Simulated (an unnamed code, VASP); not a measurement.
# Rb2AlTlH6 in two plane-wave programs, part 2 of 2

One calculation is typed for both programs; each brings its own data sets. How far apart do they land? The cell is taken from a series of runs on this material, whose earlier steps may have relaxed, scaled, displaced or heated it; both programs get it as it stands.

VASP 6.6.1 and the unnamed code.

So far: Set-up; VASP: dielectric response, LDA.

**3. The unnamed code: dielectric response, LDA**

Level of this step: the unnamed code beside VASP: Kohn-Sham DFT, plane waves, LDA (unnamed code).

The unnamed code runs on its default PAW (the set named soft_2) files.

The same cell, functional (in two slightly different forms) and mesh now go to the unnamed code, which takes its cutoff from its data sets.

input.yaml reads:

```yaml
crystal:
  lattice:
    - [0.0, 4.343365, 4.343365]
    - [4.343365, 0.0, 4.343365]
    - [4.343365, 4.343365, 0.0]
  atoms:
    - { symbol: Rb, position: [0.25, 0.25, 0.25] }
    - { symbol: Rb, position: [0.75, 0.75, 0.75] }
    - { symbol: Al, position: [0.5, 0.5, 0.5] }
    - { symbol: Tl, position: [0.0, 0.0, 0.0] }
    - { symbol: H, position: [0.294156, 0.705844, 0.705844] }
    - { symbol: H, position: [0.294156, 0.705844, 0.294156] }
    - { symbol: H, position: [0.705844, 0.294156, 0.705844] }
    - { symbol: H, position: [0.705844, 0.705844, 0.294156] }
    - { symbol: H, position: [0.294156, 0.294156, 0.705844] }
    - { symbol: H, position: [0.705844, 0.294156, 0.294156] }
kpoints:
  mp_grid: { grid: [4, 4, 4] }
hamiltonian:
  xc: lda
scf:
  occupations: { method: fixed }
dielectric: {}
```

On the command line:

```console
dft run input.yaml --threads 4 --pin off --max-ram 7372MiB --backend cpu --events-out ev --progress --plain --runs-dir out
```

Numbers of over 12 decimals in the logs are rounded to 6 here.

What it wrote:

```text
Engine: dft, x86_64-unknown-linux-gnu
Pseudopotentials: kind: paw
Pseudopotential: Rb, paw, valence charge 9, recommended cutoff 420 eV (normal), Rb.paw
Pseudopotential: Al, paw, valence charge 3, recommended cutoff 420 eV (normal), Al.paw
Pseudopotential: Tl, paw, valence charge 13, recommended cutoff 420 eV (normal), Tl.paw
Pseudopotential: H, paw, valence charge 1, recommended cutoff 420 eV (normal), H.paw
Functional definition: SPW92
  exchange = slater_x
  correlation = pw_c
Crystal: 10 atoms, lattice volume = 163.874 Å³
Basis set: ecut = 420 eV, 3143 PW (Γ), exchange–correlation on 90×90×90 points (8 copies of the dense FFT grid, shifted against one another)
Bands: 30, of which v1, the nominal top of the filled ones, is band 20 counted from 1 (19 counted from 0)
Symmetry: 48 space group operations
k-points: 13 of 64 (irreducible under 8 space group operations, time reversal used)
Non-local potential: Rb, projectors of the file, l = 0: 3, l = 1: 2, l = 2: 2
Non-local potential: Al, projectors of the file, l = 0: 2, l = 1: 2, l = 2: 1
Non-local potential: Tl, projectors of the file, l = 0: 2, l = 1: 2, l = 2: 2, l = 3: 1
Non-local potential: H, projectors of the file, l = 0: 2, l = 1: 1
PAW form: soft (Blöchl's): semilocal exchange-correlation on the pseudo side does not see the compensation charge
PAW frozen core: Rb, regenerated for the run's functional, and the local potential with it (the file was generated under x = pbe(κ = 0.804, μ = 0.219515), c = pbe(β = 0.066725))
PAW frozen core: Al, regenerated for the run's functional, and the local potential with it (the file was generated under x = pbe(κ = 0.804, μ = 0.219515), c = pbe(β = 0.066725))
PAW frozen core: Tl, regenerated for the run's functional, and the local potential with it (the file was generated under x = pbe(κ = 0.804, μ = 0.219515), c = pbe(β = 0.066725))
PAW one-centre angular grid: Rb, 110 points (default); XC on 64 Gauss nodes
PAW one-centre angular grid: Al, 110 points (default); XC on 64 Gauss nodes
PAW one-centre angular grid: Tl, 590 points (default); XC on 64 Gauss nodes
PAW one-centre angular grid: H, 110 points (default); XC on 64 Gauss nodes
Initial density: superposition of atomic densities (neutral atoms: chi_scale 0, normalization atom), corrected by the library's trained network
Initial wavefunctions: pseudopotential atomic-orbital guess
Functional: x = slater, c = lda
SCF iter   1: F=—  HF=-18095.999512 eV  |F-HF|=—  |Δ(HF+E_count)|=         —  Δρ=8.44e-3  dr2=9.42e-2  ethr=1.77e-3  ⟨swp⟩=5.1  Hψ=1476  notcnv=0  defer=100
preconditioner: auto → Resta (q_TF=auto, 2.157 Å⁻¹)  ε∞=2.9  [insulator: Δε(μ)=0.285 eV  Ē_g=12.562 eV  n_scr=26 (ndim 8)  ℏωp=17.4 eV  f_vac=0.000  ε∞_Penn≈2.9]
SCF iter   2: F=—  HF=-18095.966910 eV  |F-HF|=—  |Δ(HF+E_count)|=   3.26e-2  Δρ=3.50e-3  dr2=1.73e-2  ethr=2.35e-4  ⟨swp⟩=1.6  Hψ=506  notcnv=0  defer=96
SCF iter   3: F=—  HF=-18095.960710 eV  |F-HF|=—  |Δ(HF+E_count)|=   6.20e-3  Δρ=3.31e-4  dr2=1.55e-4  ethr=4.33e-5  ⟨swp⟩=2.0  Hψ=455  notcnv=0  defer=100
SCF iter   4: F=—  HF=-18095.960721 eV  |F-HF|=—  |Δ(HF+E_count)|=   1.16e-5  Δρ=9.18e-5  dr2=1.12e-5  ethr=3.87e-7  ⟨swp⟩=2.8  Hψ=582  notcnv=0  defer=97
SCF iter   5: F=—  HF=-18095.960724 eV  |F-HF|=—  |Δ(HF+E_count)|=   3.14e-6  Δρ=1.91e-5  dr2=3.63e-7  ethr=2.81e-8  ⟨swp⟩=2.4  Hψ=514  notcnv=0  defer=69
SCF iter   6: F=—  HF=-18095.960794 eV  |F-HF|=—  |Δ(HF+E_count)|=   6.99e-5  Δρ=5.27e-6  dr2=5.47e-8  ethr=9.09e-10  ⟨swp⟩=2.0  Hψ=549  notcnv=0  defer=61
SCF iter   7: F=—  HF=-18095.960794 eV  |F-HF|=—  |Δ(HF+E_count)|=   1.32e-8  Δρ=9.59e-7  dr2=2.29e-9  ethr=1.37e-10  ⟨swp⟩=2.0  Hψ=548  notcnv=0  defer=61
SCF iter   8: F=-18095.960794 eV  HF=-18095.960794 eV  |F-HF|=7.28e-12  |Δ(HF+E_count)|=  1.89e-10  Δρ=1.82e-7  dr2=6.31e-11  ethr=1.00e-12  ⟨swp⟩=10.9  Hψ=2341  notcnv=0
SCF 1 converged in 8 iterations: F = -18095.960794 eV  dr2 = 6.31e-11
  greatest PAW one-centre occupation: 0.973 electrons in one spin orbital (limit 2), on the Rb atom at site 1 (counted from 0), in its partial waves of l = 0
NSCF: frozen V_eff on 7 k-points
DFPT response loops at Γ: preconditioner auto → Resta (q_TF=auto, 2.157 Å⁻¹)  ε∞=12.3 (no band partly filled); β = 1.00, the filter's whole step (`scf.mixing.beta` (0.50) is not read by the response loops at its default; to damp them type it under 1.00, their step now; it binds the ground state too); Broyden in place of MSR1
── the response to a field inside a basis, on 4×4×4 k-points: an SCF that follows is theirs, and a resumed run solves both again ──
Bands: 21, of which v1, the nominal top of the filled ones, is band 20 counted from 1 (19 counted from 0)
k-points: 10 of 64 (irreducible under 12 space group operations)
Initial density: handed on by an earlier stage of this run
Initial wavefunctions: pseudopotential atomic-orbital guess (no wavefunctions were taken with the density)
Eigensolver: Dense (10 Hₖ)
SCF iter   1: F=—  HF=-18095.961153 eV  |F-HF|=—  |Δ(HF+E_count)|=         —  Δρ=1.45e-4  dr2=4.10e-5  ethr=1.00e-1
preconditioner: auto → Resta (q_TF=auto, 2.157 Å⁻¹)  ε∞=4.2  [insulator: Δε(μ)=0.814 eV  Ē_g=9.787 eV  n_scr=26 (ndim 8)  ℏωp=17.4 eV  f_vac=0.000  ε∞_Penn≈4.2]
SCF iter   2: F=—  HF=-18095.961147 eV  |F-HF|=—  |Δ(HF+E_count)|=   6.40e-6  Δρ=7.78e-5  dr2=9.63e-6  ethr=1.02e-7
SCF iter   3: F=—  HF=-18095.961146 eV  |F-HF|=—  |Δ(HF+E_count)|=   9.67e-7  Δρ=1.22e-5  dr2=1.68e-7  ethr=2.41e-8
SCF iter   4: F=-18095.961146 eV  HF=-18095.961146 eV  |F-HF|=5.71e-10  |Δ(HF+E_count)|=   3.04e-8  Δρ=1.72e-6  dr2=4.71e-9  ethr=4.19e-10
SCF 1 converged in 4 iterations: F = -18095.961146 eV  dr2 = 4.71e-9
DFPT response loops at Γ: preconditioner auto → Resta (q_TF=auto, 2.157 Å⁻¹)  ε∞=8.6 (no band partly filled); β = 1.00, the filter's whole step (`scf.mixing.beta` (0.50) is not read by the response loops at its default; to damp them type it under 1.00, their step now; it binds the ground state too); Broyden in place of MSR1
SCF converged after 8 iterations
Free energy (F): -18095.960794 eV
Harris-Foulkes:  -18095.960794 eV  (|F-HF|=7.28e-12)
Internal energy: -18095.960794 eV  (E = F + TS)
E sigma→0 (E₀):  -18095.960794 eV
Fermi energy:    4.739205 eV
--- Per-component energies (eV) ---
  E_band       = -225.955598
  E_kinetic    = 818.570946
  E_local      = -2306.078933  (includes V_loc(G=0)·N_el)
  E_nonlocal   = 693.715730
  E_hartree    = 719.927449
  E_xc         = -578.497130
  E_vxc        = -513.041484  (∫ρ·V_xc dr)
  E_paw        = -15359.134776  (= ΣΔE_a)
  E_vpaw       = -358.970177  (= ΣTr[D̂ρ^β])
  E_aug_tail   = -0.006594  (compensation charges beyond the density's cutoff)
  E_ewald      = -2084.914160
  E_core_change = 0.456674  (= ΣΔE_core)
  E_smearing   = -0.000000  (= −TS)
  E_closure    = 0.000000  (closes the sum)
  Σ components = -18095.960794   (vs F -18095.960794, Δ=0.00e0)
--- Band table (eV; the first three rows and the last of 13) ---
  k-point 0: bands = [... 16 lower, 0.7874, 0.7874, 3.2244, 3.2244, 6.7278, 6.7278, 6.7278, 8.9653, ... 6 higher]
  k-point 1: bands = [... 16 lower, 1.0278, 1.8805, 2.8168, 2.8168, 5.6841, 7.4607, 7.4607, 8.3860, ... 6 higher]
  k-point 2: bands = [... 16 lower, 1.3947, 2.3333, 2.3333, 2.4491, 5.1387, 8.3796, 8.3796, 8.8639, ... 6 higher]
  k-point 12: bands = [... 16 lower, 0.6968, 1.7027, 2.6984, 4.5704, 6.6148, 6.6148, 7.3405, 7.9345, ... 6 higher]
--- Dielectric response (ions clamped): 3 representative field directions + reference, inside a basis on a mesh of 64 k-points (Σ response iterations 15) ---
  ε∞ (high-frequency dielectric tensor):
        6.361172     0.000000    -0.000000
        0.000000     6.361172     0.000000
       -0.000000     0.000000     6.361172
  Born effective charges Z* (e; rows j = field, columns β = displacement):
    site 0:
         1.20407    0.00000    0.00000
        -0.00000    1.20407   -0.00000
         0.00000    0.00000    1.20407
    site 1:
         1.20407    0.00000   -0.00000
        -0.00000    1.20407    0.00000
        -0.00000   -0.00000    1.20407
    site 2:
         3.85805   -0.00000   -0.00000
        -0.00000    3.85805    0.00000
         0.00000    0.00000    3.85805
    site 3:
         1.61128   -0.00000   -0.00000
         0.00000    1.61128    0.00000
         0.00000   -0.00000    1.61128
    site 4:
        -2.33871    0.00000    0.00000
         0.00000   -0.80001   -0.00000
        -0.00000    0.00000   -0.80001
    site 5:
        -0.80001    0.00000    0.00000
         0.00000   -2.33871   -0.00000
        -0.00000    0.00000   -0.80001
    site 6:
        -0.80001    0.00000    0.00000
         0.00000   -2.33871   -0.00000
        -0.00000    0.00000   -0.80001
    site 7:
        -0.80001    0.00000    0.00000
         0.00000   -0.80001   -0.00000
        -0.00000    0.00000   -2.33871
    site 8:
        -0.80001    0.00000    0.00000
         0.00000   -0.80001   -0.00000
        -0.00000    0.00000   -2.33871
    site 9:
        -2.33871    0.00000    0.00000
         0.00000   -0.80001   -0.00000
        -0.00000    0.00000   -0.80001
  Z* charge neutrality: 1.086e-2 e pre-enforcement
  solved inside a basis spanned on kpoints, on 4×4×4 k-points, its susceptibility summed on 8×8×8: ε∞ is read to err by 2.4e-2, Z* by 2.4e-2 e (field_mesh: kpoints solves on kpoints); Z* is corrected for what the basis lacks
```

It took 11 s on 4 threads of AMD EPYC 9R45 (Zen 5), shared host; peak memory 0.76 GiB.

In the SCF lines HF is the Harris–Foulkes energy and dr2 the Hartree energy of the density residual, in eV; the loop may stop once dr2 is under the threshold and the program's other checks hold. Hψ counts applications of the Hamiltonian.

**4. Comparison**

Known differences besides the potentials themselves: the two LDA forms differ slightly; fixed occupations in the unnamed code, narrow Gaussian smearing in VASP; VASP's response is taken on the typed mesh, the unnamed code refines its own for the field response alone; the cutoff is 420 eV in the unnamed code and 400 eV in VASP; VASP's log shows a relativistic correction to its local exchange, the unnamed code's none. Total energies have different zeros and are not compared.

Both answers:

| quantity | unnamed code | VASP | difference |
| --- | --- | --- | --- |
| ε∞ xx | 6.36 | 6.84 | -6.95 % |
| ε∞ yy | 6.36 | 6.84 | -6.95 % |
| ε∞ zz | 6.36 | 6.84 | -6.95 % |

**5. Outcome**

| Item | Value |
| --- | --- |
| difference in ε∞ xx (dielectric response, LDA) | -7.0 % |

The difference in ε∞ xx is -7.0 % (dielectric response, LDA), beyond the 5 % picked in this series as the mark of a large difference. What causes the difference of the dielectric response, LDA pair stays open here. Such differences can come from data sets, numerical settings and the points named under the comparisons, not from the functional's error against experiment.

**Going back: too coarse a k mesh for the dielectric tensor**

The run discussed here is shown in an earlier part, not in this one.

The dielectric tensor of VASP's dielectric run of Rb2AlTlH6 at LDA comes from a 4×4×4 mesh. It converges far more slowly with the k mesh than the energy does, because the transitions with the least energy weigh most and often lie in a small part of the zone. VASP doesn't warn of that, so only denser meshes can show it.

The rerun has a denser mesh.

KPOINTS:

```
Automatic mesh
0
Gamma
8 8 8
0 0 0
```

VASP rounds the bands to 32 for these ranks. The runs of the test:

| run | k mesh | ε∞ xx |
| --- | --- | --- |
| first run | 4×4×4 | 6.837 |
| the same again | 4×4×4 | 6.836 |
| test | 6×6×6 | 6.473 |
| rerun | 8×8×8 | 6.411 |

The last two rows agree within 0.063 in ε∞, so these results are converged in this setting to about that. The first run was on 2 MPI ranks of Intel Xeon at 2.60GHz (Ice Lake), shared host. The new runs used another build of VASP 6.6.1, on 16 MPI ranks of AMD EPYC (Zen 3) in a virtual machine, shared host.

ε∞ xx goes from 6.837 to 6.411 (-6.2 %). These values supersede the first ones. Other numbers and conclusions above still rest on the first settings, and may be off too.

Beside the unnamed code, whose run is unchanged and keeps its own mesh (differences are the unnamed code less VASP):

| quantity | unnamed code | VASP, first | VASP, rerun | difference, first | difference, rerun |
| --- | --- | --- | --- | --- | --- |
| ε∞ xx | 6.361 | 6.837 | 6.411 | -0.475 | -0.050 |

The rerun lies closer to the unnamed code, so VASP's set-up was at least part of the first difference there.

[Lines on the potential files, build, host, timing and source positions are cut from VASP's logs without a mark.]

[Logs are printed without paths, hosts, clocks, repeated set-up lines and the standing remarks that a program may print on its own settings, such as how far it seeks lower states.]

[Hosts, paths, dates, database ids (printed as entryN), source tags and the programs' standing remarks are cut or masked in the printed files.]
